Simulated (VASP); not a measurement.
Runs of VASP 6.6.1 on Si2SnB3. The structure is that of space group P6/mmm (No. 191), or close to it. The cells are those of the table. The cell was generated, and may not be a known phase.

```csv
task,cell,k mesh,cutoff (eV),gap on the mesh (eV),pressure (GPa),relaxed volume (Å³/atom)
relaxation of cell and atoms,"relaxed from a = 5.193, b = 5.193, c = 3.203 Å, angles 90.0, 90.0, 120.0°, 6 atoms",12 × 12 × 12,600,-,0.0,12.62
single point,"a = 5.264, b = 5.264, c = 3.156 Å, angles 90.0, 90.0, 120.0°, 6 atoms",12 × 12 × 12,520,none,-0.1,-
relaxation of cell and atoms,"relaxed from a = 5.190, b = 5.190, c = 3.102 Å, angles 90.0, 90.0, 120.0°, 6 atoms",6 × 6 × 6,600,-,-0.3,12.50
single point,"a = 5.190, b = 5.190, c = 3.102 Å, angles 90.0, 90.0, 120.0°, 6 atoms",6 × 6 × 6,520,none,(a),-
single point,"a = 5.193, b = 5.193, c = 3.203 Å, angles 90.0, 90.0, 120.0°, 6 atoms",6 × 6 × 6,520,none,0.0,-
```

Alike in all rows: level PBE; potentials or basis VASP PAW PBE potentials, release 64 (Si, Sn_d, B); no spin polarisation; smearing gaussian 0.1 eV.

Question: Estimate the missing entries.

Answer: (a) 6.1.

Caveats: spin-orbit coupling is left out, which moves the levels of the heavy elements; an odd number of electrons without spin polarisation forces a metal (at least some runs); a magnetic or distorted state may lie lower (at least some runs); the highest band isn't always empty, so the run may have too few bands (at least some runs); the stress differs along the axes, from 3 to 13 GPa (at least some runs).

A k mesh can miss the band edges, and the runs leave out spin-orbit coupling on Sn.

A gap of «none» marks levels without a gap at the run's occupations.

Wall times with 6 atoms in the input: PBE single point (3 runs), 31 s to 2.3 min each; PBE cell relaxation (2 runs), 95 s to 7.1 min each. They ran on one MPI rank of Intel Xeon Platinum 8488C (Sapphire Rapids). Launch command: `mpirun -np 1 vasp_std > vasp.out`. Each time covers all that its run computed. The hosts were shared with other jobs.

Checking the settings:

There is a warning in the output of some of the VASP runs behind these results:

```
Your highest band is occupied at some k-points! Unless you are
performing a calculation for an insulator or semiconductor, without
unoccupied bands, you have included TOO FEW BANDS!! Please increase
the parameter NBANDS in file INCAR to ensure that the highest band
is unoccupied at all k-points. It is always recommended to include
a few unoccupied bands to accelerate the convergence of
molecular-dynamics runs (even for insulators or semiconductors),
since the presence of unoccupied bands improves wavefunction
prediction and helps to suppress 'band-crossings'.
```

With so few bands the highest one wasn't always empty. A run without an empty band can't tell whether further states should be occupied, and if they should, its results are off.

Each run in the table below was done again with the change shown and all else as before. The warning no longer appears. No other runs are compared here.

| run | change | quantity | first run | second run |
| --- | --- | --- | --- | --- |
| Si2SnB3, PBE, 6×6×6 mesh | NBANDS default → 27 | relaxed volume per atom (Å³) | 12.50 | 12.50 |
| Si2SnB3, PBE, 12×12×12 mesh | NBANDS default → 27 | relaxed volume per atom (Å³) | 12.62 | 12.62 |

The values in the table hardly move, which could only be known by checking.

All runs used VASP 6.6.1, the later ones in a build with local bug fixes. The second runs took 118 s to 6.5 min each on one core of an Intel Xeon, on a shared host.
